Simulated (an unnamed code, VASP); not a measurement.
# Cross-check of WSe2 between VASP and the unnamed code

Wanted: the spread between two codes on one cell, functional and k mesh. The cell is taken from a series of runs on this material, whose earlier steps may have relaxed, scaled, displaced or heated it; both programs get it as it stands.

Calculated with the unnamed code; plane waves, with VASP 6.6.1 beside it; PBEsol with D3(BJ).

### Step 1. Starting point

The cell holds 6 atoms: 2 W and 4 Se. Cell: a = 3.235 Å, b = 3.235 Å, c = 43.440 Å, α = 90.0°, β = 90.0°, γ = 120.0°. Vacuum lies along c.

As a file:

```xyz
6
Lattice="3.2354 0.0000 0.0000 -1.6177 2.8019 0.0000 0.0000 0.0000 43.4400" Properties=species:S:1:pos:R:3
W     0.0000    1.8679    9.8029
W     1.6177    0.9340   16.0171
Se    1.6177    0.9340    8.1220
Se    1.6177    0.9340   11.4845
Se    0.0000    1.8679   14.3355
Se    0.0000    1.8679   17.6980
```

### Step 2. VASP: zone-centre phonons, PBEsol with D3(BJ)

Second derivatives magnify differences that forces hide, and they need a tight electronic threshold.

Lines of VASP's logs that name or quote its potential files are left out.

INCAR reads:

```
SYSTEM = WSe2
PREC = Accurate
ENCUT = 600
EDIFF = 1E-08
NELM = 120
ISMEAR = 0
SIGMA = 0.01
LREAL = .FALSE.
ALGO = Normal
GGA = PS
IVDW = 12
NBANDS = 24
LASPH = .TRUE.
LORBIT = 11
LWAVE = .FALSE.
LCHARG = .FALSE.
ISIF = 2
LDIPOL = .TRUE.
IDIPOL = 3
DIPOL = 0.5 0.5 0.297
LVHAR = .TRUE.
IBRION = 6
NFREE = 2
POTIM = 0.015
NSW = 1
GGA_COMPAT = .FALSE.
EFERMI = MIDGAP
NELMDL = -8
KPAR = 2
```

POSCAR reads:

```
WSe2
1.0
    3.2353641047      0.0000000000      0.0000000000
   -1.6176820523      2.8019075052      0.0000000000
    0.0000000000      0.0000000000     43.4400346400
W Se
2 4
Direct
    0.3333333334      0.6666666668      0.2256647761
    0.6666666668      0.3333333334      0.3687178070
    0.6666666668      0.3333333334      0.1869695194
    0.6666666668      0.3333333334      0.2643756176
    0.3333333334      0.6666666668      0.3300069655
    0.3333333334      0.6666666668      0.4074130637
```

KPOINTS reads:

```
Automatic mesh
0
Gamma
9 9 1
0 0 0
```

PAW data sets: W and Se (PBE family, release 64).

The run is started by

```sh
mpirun -np 2 vasp_std
```

Some long numbers in the logs are rounded to 6 decimals here.

Output:

```text
[banner, memory and clock lines left out]
running    2 mpi-ranks, on    1 nodes
 distrk:  each k-point on    1 cores,    2 groups
 distr:  one band on    1 cores,    1 groups

 POSCAR found type information on POSCAR W Se
 POSCAR found :  2 types and       6 ions
|                                                                             |
|               ----> ADVICE to this user running VASP <----                  |
|                                                                             |
|     You enforced a specific xc type in the INCAR file but a different       |
|     [... a line on the potential file left out ...]
|     I HOPE YOU KNOW WHAT YOU ARE DOING!                                     |
|                                                                             |

 LDA part: xc-table for (Slater+PW92), standard interpolation
 POSCAR, INCAR and KPOINTS ok, starting setup
 FFT: planning ... GRIDC
 FFT: planning ... GRID_SOFT
 FFT: planning ... GRID
 WAVECAR not read
 entering main loop
       N       E                     dE             d eps       ncg     rms          rms(c)
DAV:   1     0.299697777955E+03    0.29970E+03   -0.13146E+04   584   0.124E+03
DAV:   2    -0.856292586648E+01   -0.30826E+03   -0.29734E+03   912   0.219E+02
DAV:   3    -0.474694237009E+02   -0.38906E+02   -0.38708E+02   728   0.901E+01
DAV:   4    -0.485279869920E+02   -0.10586E+01   -0.10508E+01   792   0.182E+01
DAV:   5    -0.485615595481E+02   -0.33573E-01   -0.33545E-01   800   0.273E+00
DAV:   6    -0.485622935819E+02   -0.73403E-03   -0.73279E-03   808   0.427E-01
DAV:   7    -0.485623269075E+02   -0.33326E-04   -0.33321E-04   856   0.753E-02
DAV:   8    -0.485623276210E+02   -0.71344E-06   -0.71318E-06   824   0.837E-03    0.335E+01
DAV:   9    -0.470479643637E+02    0.15144E+01   -0.64800E+00   864   0.124E+01    0.138E+01
DAV:  10    -0.467914719232E+02    0.25649E+00   -0.40679E+00   768   0.102E+01    0.739E+00
DAV:  11    -0.465929102548E+02    0.19856E+00   -0.64778E-01   792   0.494E+00    0.696E-01
DAV:  12    -0.465912557982E+02    0.16545E-02   -0.79910E-02   800   0.144E+00    0.352E-01
DAV:  13    -0.465893295582E+02    0.19262E-02   -0.95758E-03   792   0.572E-01    0.267E-01
DAV:  14    -0.465891166606E+02    0.21290E-03   -0.13878E-03   744   0.208E-01    0.875E-02
[...]
DAV:  25    -0.465894585488E+02   -0.24394E-05   -0.47684E-08   648   0.621E-04    0.506E-04
DAV:  26    -0.465894597542E+02   -0.12053E-05   -0.19465E-08   560   0.516E-04    0.281E-04
DAV:  27    -0.465894603647E+02   -0.61057E-06   -0.92438E-09   560   0.402E-04    0.209E-04
DAV:  28    -0.465894605530E+02   -0.18827E-06   -0.63810E-10   480   0.260E-04    0.151E-04
DAV:  29    -0.465894606284E+02   -0.75383E-07    0.10137E-09   464   0.907E-05    0.433E-05
DAV:  30    -0.465894606689E+02   -0.40514E-07    0.12077E-09   440   0.877E-05    0.509E-05
DAV:  31    -0.465894606863E+02   -0.17397E-07    0.13912E-09   440   0.586E-05    0.400E-05
DAV:  32    -0.465894606866E+02   -0.32469E-09    0.15638E-09   400   0.364E-05
   1 F= -.48869365E+02 E0= -.48869365E+02  d E =0.000000E+00
[...]
8 F= -.48867602E+02 E0= -.48867602E+02  d E =0.000000E+00
[...]
9 F= -.48867301E+02 E0= -.48867301E+02  d E =0.000000E+00
[...]
10 F= -.48868303E+02 E0= -.48868303E+02  d E =0.000000E+00
[...]
11 F= -.48868303E+02 E0= -.48868303E+02  d E =0.000000E+00
[...]
12 F= -.48867285E+02 E0= -.48867285E+02  d E =0.000000E+00
 Finite differences progress:
  Degree of freedom:   6/  6
  Displacement:        1/  2
  Total:              11/ 12
 bond charge predicted
       N       E                     dE             d eps       ncg     rms          rms(c)
DAV:   1    -0.465861599714E+02    0.60872E-03   -0.79906E-01   584   0.417E+00    0.385E-01
DAV:   2    -0.465883333695E+02   -0.21734E-02   -0.28748E-02   760   0.103E+00    0.385E-01
DAV:   3    -0.465883240146E+02    0.93549E-05   -0.56043E-04   680   0.146E-01    0.323E-01
DAV:   4    -0.465882898815E+02    0.34133E-04   -0.44934E-04   792   0.114E-01    0.450E-02
DAV:   5    -0.465882643043E+02    0.25577E-04   -0.12422E-04   824   0.799E-02    0.278E-02
DAV:   6    -0.465882615842E+02    0.27201E-05   -0.91626E-06   808   0.318E-02    0.240E-02
DAV:   7    -0.465882571430E+02    0.44412E-05   -0.20622E-05   680   0.214E-02    0.888E-03
DAV:   8    -0.465882569826E+02    0.16045E-06   -0.22284E-06   808   0.877E-03    0.419E-03
DAV:   9    -0.465882569907E+02   -0.81473E-08   -0.34836E-07   720   0.365E-03    0.231E-03
DAV:  10    -0.465882570874E+02   -0.96636E-07   -0.38594E-08   728   0.191E-03    0.164E-03
DAV:  11    -0.465882571610E+02   -0.73605E-07   -0.54958E-08   728   0.154E-03    0.901E-04
DAV:  12    -0.465882571852E+02   -0.24206E-07   -0.21526E-08   504   0.750E-04    0.505E-04
DAV:  13    -0.465882571956E+02   -0.10446E-07   -0.56599E-10   408   0.276E-04    0.408E-04
DAV:  14    -0.465882572723E+02   -0.76667E-07   -0.17359E-09   448   0.478E-04    0.162E-04
DAV:  15    -0.465882573332E+02   -0.60930E-07   -0.12987E-09   408   0.284E-04    0.121E-04
DAV:  16    -0.465882573342E+02   -0.10086E-08    0.11500E-09   320   0.162E-04
  13 F= -.48867546E+02 E0= -.48867546E+02  d E =0.000000E+00
 Finite differences progress:
  Degree of freedom:   6/  6
  Displacement:        2/  2
  Total:              12/ 12
```

From OUTCAR (step 2):

```text
ion  position               nearest neighbor table
   1  0.333  0.667  0.226-   3 2.51   3 2.51   3 2.51   4 2.51   4 2.51   4 2.51
   2  0.667  0.333  0.369-   6 2.51   6 2.51   6 2.51   5 2.51   5 2.51   5 2.51
   3  0.667  0.333  0.187-   1 2.51   1 2.51   1 2.51
   4  0.667  0.333  0.264-   1 2.51   1 2.51   1 2.51
   5  0.333  0.667  0.330-   2 2.51   2 2.51   2 2.51
   6  0.333  0.667  0.407-   2 2.51   2 2.51   2 2.51

  LATTYP: Found a hexagonal cell.
 ALAT       =     3.2353641047
 C/A-ratio  =    13.4266293481

 Subroutine GETGRP returns: Found 12 space group operations
 (whereof  6 operations were pure point group operations)

The static configuration has the point symmetry C_3v.
 The point group associated with its full space group is D_3d.

 Found     12 irreducible k-points:

   k-points           NKPTS =     12   k-points in BZ     NKDIM =     12   number of bands    NBANDS=     24

   dimension x,y,z NGX =    28 NGY =   28 NGZ =  350
   dimension x,y,z NGXF=    56 NGYF=   56 NGZF=  700

   ENCUT  =  600.0 eV  44.10 Ry    6.64 a.u.   6.46  6.46 86.76*2*pi/ulx,y,z

   NELECT =      36.0000    total number of electrons

 k-points in reciprocal lattice and weights: Automatic mesh
   0.00000000  0.00000000  0.00000000       0.012
   0.11111111 -0.00000000  0.00000000       0.074
   0.22222222 -0.00000000  0.00000000       0.074
   0.33333333  0.00000000  0.00000000       0.074
   0.44444444 -0.00000000  0.00000000       0.074
   0.11111111  0.11111111  0.00000000       0.074
   0.22222222  0.11111111  0.00000000       0.148
   0.33333333  0.11111111  0.00000000       0.148
   0.44444444  0.11111111  0.00000000       0.074
   0.22222222  0.22222222  0.00000000       0.074
   0.33333333  0.22222222  0.00000000       0.148
   0.33333333  0.33333333  0.00000000       0.025

 Edisp (eV)   -2.28052

 dipolmoment           0.000000      0.000000      0.000891 electrons x Angstroem

 average (electrostatic) potential at core
       1 -47.2898       2 -47.2837       3 -60.0869       4 -60.1247       5 -60.1041
       6 -60.0689

 E-fermi :  -1.1577

 k-point     1 :       0.0000    0.0000    0.0000
  band No.  band energies     occupation
    ...
     14      -3.1841      2.00000
     15      -3.1166      2.00000
     16      -3.1166      2.00000
     17      -2.7539      2.00000
     18      -1.7711      2.00000
     19       1.0673      0.00000
     20       1.0673      0.00000
     21       1.1362      0.00000
     22       1.1362      0.00000
     23       1.2392      0.00000
    ...

 k-point     2 :       0.1111   -0.0000    0.0000
  band No.  band energies     occupation
    ...
     14      -3.4353      2.00000
     15      -3.2640      2.00000
     16      -3.0611      2.00000
     17      -2.7398      2.00000
     18      -2.0571      2.00000
     19       0.5564      0.00000
     20       0.6608      0.00000
     21       0.7551      0.00000
     22       0.8881      0.00000
     23       0.9167      0.00000
    ...

 k-point     3 :       0.2222   -0.0000    0.0000
  band No.  band energies     occupation
    ...
     14      -3.6908      2.00000
     15      -3.6163      2.00000
     16      -3.3938      2.00000
     17      -2.9853      2.00000
     18      -2.8640      2.00000
     19      -0.2195      0.00000
     20       0.2127      0.00000
     21       0.4723      0.00000
     22       0.6753      0.00000
     23       0.6991      0.00000
    ...

 Edisp (eV)   -2.27929

  Total       0.02487     0.02487     0.34788     0.00000     0.00000     0.00000
  in kB       0.10117     0.10117     1.41537     0.00000     0.00000     0.00000
[...]
1.61768      0.93397     11.46949         0.000000     -0.000000      0.255160
      0.00000      1.86794     14.33551        -0.000000      0.000000      0.001146
      0.00000      1.86794     17.69804        -0.000000      0.000000     -0.010919
 -----------------------------------------------------------------------------------
    total drift:                               -0.000000     -0.000000     -0.000079

  FREE ENERGIE OF THE ION-ELECTRON SYSTEM (eV)
  ---------------------------------------------------
  free  energy   TOTEN  =       -48.8675456530 eV

  energy  without entropy=      -48.8675456530  energy(sigma->0) =      -48.86754565

 Eigenvectors and eigenvalues of the dynamical matrix
 ----------------------------------------------------

   1 f  =    9.400421 THz    59.064587 2PiTHz  313.564290 cm-1    38.877000 meV
             X         Y         Z           dx          dy          dz
      0.000000  1.867938  9.802886     0.000000   -0.000000    0.476014
      1.617682  0.933969 16.017114    -0.000000   -0.000000   -0.476014
      1.617682  0.933969  8.121962    -0.000000    0.000000   -0.363826
      1.617682  0.933969 11.484486     0.000000   -0.000000   -0.375555
      0.000000  1.867938 14.335514    -0.000000    0.000000    0.375555
      0.000000  1.867938 17.698038     0.000000   -0.000000    0.363826

   2 f  =    9.367705 THz    58.859028 2PiTHz  312.473014 cm-1    38.741699 meV
             X         Y         Z           dx          dy          dz
      0.000000  1.867938  9.802886     0.000000   -0.000000    0.480599
      1.617682  0.933969 16.017114     0.000000   -0.000000    0.480599
      1.617682  0.933969  8.121962    -0.000000    0.000000   -0.374765
      1.617682  0.933969 11.484486    -0.000000    0.000000   -0.358575
      0.000000  1.867938 14.335514    -0.000000    0.000000   -0.358575
      0.000000  1.867938 17.698038    -0.000000    0.000000   -0.374765

   3 f  =    7.689726 THz    48.315975 2PiTHz  256.501655 cm-1    31.802138 meV
             X         Y         Z           dx          dy          dz
      0.000000  1.867938  9.802886     0.000000    0.000000    0.020074
      1.617682  0.933969 16.017114     0.000000    0.000000   -0.020074
      1.617682  0.933969  8.121962    -0.000000   -0.000000   -0.494778
      1.617682  0.933969 11.484486    -0.000000   -0.000000    0.504769
      0.000000  1.867938 14.335514    -0.000000   -0.000000   -0.504769
      0.000000  1.867938 17.698038    -0.000000   -0.000000    0.494778

   4 f  =    7.574283 THz    47.590622 2PiTHz  252.650879 cm-1    31.324703 meV
             X         Y         Z           dx          dy          dz
      0.000000  1.867938  9.802886     0.000000   -0.000000    0.007794
      1.617682  0.933969 16.017114     0.000000   -0.000000    0.007794
      1.617682  0.933969  8.121962    -0.000000    0.000000    0.494005
      1.617682  0.933969 11.484486    -0.000000    0.000000   -0.505864
      0.000000  1.867938 14.335514    -0.000000    0.000000   -0.505864
      0.000000  1.867938 17.698038    -0.000000    0.000000    0.494005

   5 f  =    7.500987 THz    47.130090 2PiTHz  250.205989 cm-1    31.021575 meV
             X         Y         Z           dx          dy          dz
      0.000000  1.867938  9.802886    -0.214934   -0.429889    0.000000
      1.617682  0.933969 16.017114    -0.214934   -0.429889    0.000000
      1.617682  0.933969  8.121962     0.165928    0.331872   -0.000000
      1.617682  0.933969 11.484486     0.162060    0.324136    0.000000
      0.000000  1.867938 14.335514     0.162060    0.324136    0.000000
      0.000000  1.867938 17.698038     0.165928    0.331872   -0.000000

   6 f  =    7.500987 THz    47.130090 2PiTHz  250.205989 cm-1    31.021575 meV
             X         Y         Z           dx          dy          dz
      0.000000  1.867938  9.802886     0.429889   -0.214934   -0.000000
      1.617682  0.933969 16.017114     0.429889   -0.214934   -0.000000
      1.617682  0.933969  8.121962    -0.331872    0.165928   -0.000000
      1.617682  0.933969 11.484486    -0.324136    0.162060    0.000000
      0.000000  1.867938 14.335514    -0.324136    0.162060    0.000000
      0.000000  1.867938 17.698038    -0.331872    0.165928   -0.000000

   7 f  =    7.495511 THz    47.095686 2PiTHz  250.023342 cm-1    30.998930 meV
             X         Y         Z           dx          dy          dz
      0.000000  1.867938  9.802886     0.214541    0.429105    0.000000
      1.617682  0.933969 16.017114    -0.214541   -0.429105    0.000000
      1.617682  0.933969  8.121962    -0.165685   -0.331387   -0.000000
      1.617682  0.933969 11.484486    -0.162825   -0.325669    0.000000
      0.000000  1.867938 14.335514     0.162825    0.325669    0.000000
      0.000000  1.867938 17.698038     0.165685    0.331387   -0.000000

   8 f  =    7.495511 THz    47.095686 2PiTHz  250.023342 cm-1    30.998930 meV
             X         Y         Z           dx          dy          dz
      0.000000  1.867938  9.802886    -0.429105    0.214541   -0.000000
      1.617682  0.933969 16.017114     0.429105   -0.214541   -0.000000
      1.617682  0.933969  8.121962     0.331387   -0.165685   -0.000000
      1.617682  0.933969 11.484486     0.325669   -0.162825    0.000000
      0.000000  1.867938 14.335514    -0.325669    0.162825    0.000000
      0.000000  1.867938 17.698038    -0.331387    0.165685   -0.000000

   9 f  =    5.323615 THz    33.449260 2PiTHz  177.576687 cm-1    22.016693 meV
             X         Y         Z           dx          dy          dz
      0.000000  1.867938  9.802886     0.003112    0.006225   -0.000000
      1.617682  0.933969 16.017114    -0.003112   -0.006225    0.000000
      1.617682  0.933969  8.121962    -0.219571   -0.439170   -0.000000
      1.617682  0.933969 11.484486     0.227527    0.455084   -0.000000
      0.000000  1.867938 14.335514    -0.227527   -0.455084    0.000000
      0.000000  1.867938 17.698038     0.219571    0.439170    0.000000

  10 f  =    5.323615 THz    33.449260 2PiTHz  177.576687 cm-1    22.016693 meV
             X         Y         Z           dx          dy          dz
      0.000000  1.867938  9.802886    -0.006225    0.003112   -0.000000
      1.617682  0.933969 16.017114     0.006225   -0.003112   -0.000000
      1.617682  0.933969  8.121962     0.439170   -0.219571    0.000000
      1.617682  0.933969 11.484486    -0.455084    0.227527   -0.000000
      0.000000  1.867938 14.335514     0.455084   -0.227527    0.000000
      0.000000  1.867938 17.698038    -0.439170    0.219571   -0.000000

  11 f  =    5.269953 THz    33.112089 2PiTHz  175.786700 cm-1    21.794763 meV
             X         Y         Z           dx          dy          dz
      0.000000  1.867938  9.802886     0.001859    0.003719   -0.000000
      1.617682  0.933969 16.017114     0.001859    0.003719    0.000000
      1.617682  0.933969  8.121962     0.222165    0.444367   -0.000000
      1.617682  0.933969 11.484486    -0.225001   -0.450042   -0.000000
      0.000000  1.867938 14.335514    -0.225001   -0.450042    0.000000
      0.000000  1.867938 17.698038     0.222165    0.444367    0.000000

  12 f  =    5.269953 THz    33.112089 2PiTHz  175.786700 cm-1    21.794763 meV
             X         Y         Z           dx          dy          dz
      0.000000  1.867938  9.802886    -0.003719    0.001859   -0.000000
      1.617682  0.933969 16.017114    -0.003719    0.001859   -0.000000
      1.617682  0.933969  8.121962    -0.444367    0.222165    0.000000
      1.617682  0.933969 11.484486     0.450042   -0.225001   -0.000000
      0.000000  1.867938 14.335514     0.450042   -0.225001    0.000000
      0.000000  1.867938 17.698038    -0.444367    0.222165   -0.000000

  13 f  =    1.160925 THz     7.294306 2PiTHz   38.724284 cm-1     4.801197 meV
             X         Y         Z           dx          dy          dz
      0.000000  1.867938  9.802886    -0.000000    0.000000   -0.522501
      1.617682  0.933969 16.017114     0.000000   -0.000000    0.522501
      1.617682  0.933969  8.121962    -0.000000    0.000000   -0.350465
      1.617682  0.933969 11.484486    -0.000000    0.000000   -0.322749
      0.000000  1.867938 14.335514     0.000000   -0.000000    0.322749
      0.000000  1.867938 17.698038     0.000000   -0.000000    0.350465
    [... 42 further lines ...]
      1.617682  0.933969 11.484486    -0.177669    0.289729   -0.000000
      0.000000  1.867938 14.335514    -0.177669    0.289729   -0.000000
      0.000000  1.867938 17.698038    -0.177669    0.289729   -0.000000

 ELASTIC MODULI CONTR FROM IONIC RELAXATION (kBar)
 Direction    XX          YY          ZZ          XY          YZ          ZX
 --------------------------------------------------------------------------------
 XX        -151.0530    -96.8717   -328.2910     -0.0000     -3.3418     -0.0000
 YY         -96.8717   -151.0530   -328.2910     -0.0000      3.3418      0.0000
 ZZ        -328.2910   -328.2910   -904.0655     -0.0000      0.0000     -0.0000
 XY          -0.0000     -0.0000     -0.0000    -27.0906      0.0000     -3.3418
 YZ          -3.3418      3.3418      0.0000      0.0000   -434.5053     -0.0000
 ZX          -0.0000      0.0000     -0.0000     -3.3418     -0.0000   -434.5047
 --------------------------------------------------------------------------------

 vacuum level on the upper side and lower side of the slab         3.092         3.075

 total charge
# of ion       s       p       d       tot
------------------------------------------
    1        0.546   0.652   4.273   5.471
    2        0.546   0.652   4.273   5.471
    3        1.476   2.357   0.073   3.907
    4        1.479   2.355   0.078   3.912
    5        1.479   2.355   0.078   3.912
    6        1.476   2.357   0.073   3.907
--------------------------------------------------
tot          7.001  10.729   8.850  26.580

[... 3 further parts left out ...]
```

CONTCAR:

```
WSe2
   1.00000000000000
     3.2353641046999999    0.0000000000000000    0.0000000000000000
    -1.6176820523000000    2.8019075052000000    0.0000000000000000
     0.0000000000000000    0.0000000000000000   43.4400346400000004
  W               Se
     2     4
Direct
     0.3333333333999988    0.6666666667999976    0.2256647760999968
     0.6666666667999976    0.3333333333999988    0.3687178070000030
     0.6666666667999976    0.3333333333999988    0.1869695194000016
     0.6666666667999976    0.3333333333999988    0.2640303140079517
     0.3333333333999988    0.6666666667999976    0.3300069654999973
     0.3333333333999988    0.6666666667999976    0.4074130636999982
```

This run has no spin polarisation, so a moment on W, if there is one, isn't seen. The last energy, forces, stress and levels in OUTCAR belong to the last displaced cell, not to the cell of POSCAR. The PAW data sets were made with PBE, which is usual practice but a small mismatch for other functionals. The data set W keeps the semicore shell frozen, which is cheaper and a little less accurate.

Levels, forces or a CONTCAR printed for this step are those of its last displaced cell, not of the structure at rest.

[end of part 1 of 2]

[Lines on the potential files, build, host, timing and source positions are cut from VASP's logs without a mark.]

[Logs are printed without paths, hosts, clocks, repeated set-up lines and the standing remarks that a program may print on its own settings, such as how far it seeks lower states.]

[Hosts, paths, dates, database ids (printed as entryN), source tags and the programs' standing remarks are cut or masked in the printed files.]

[VASP runs that did not converge can be left out without a line of their own.]
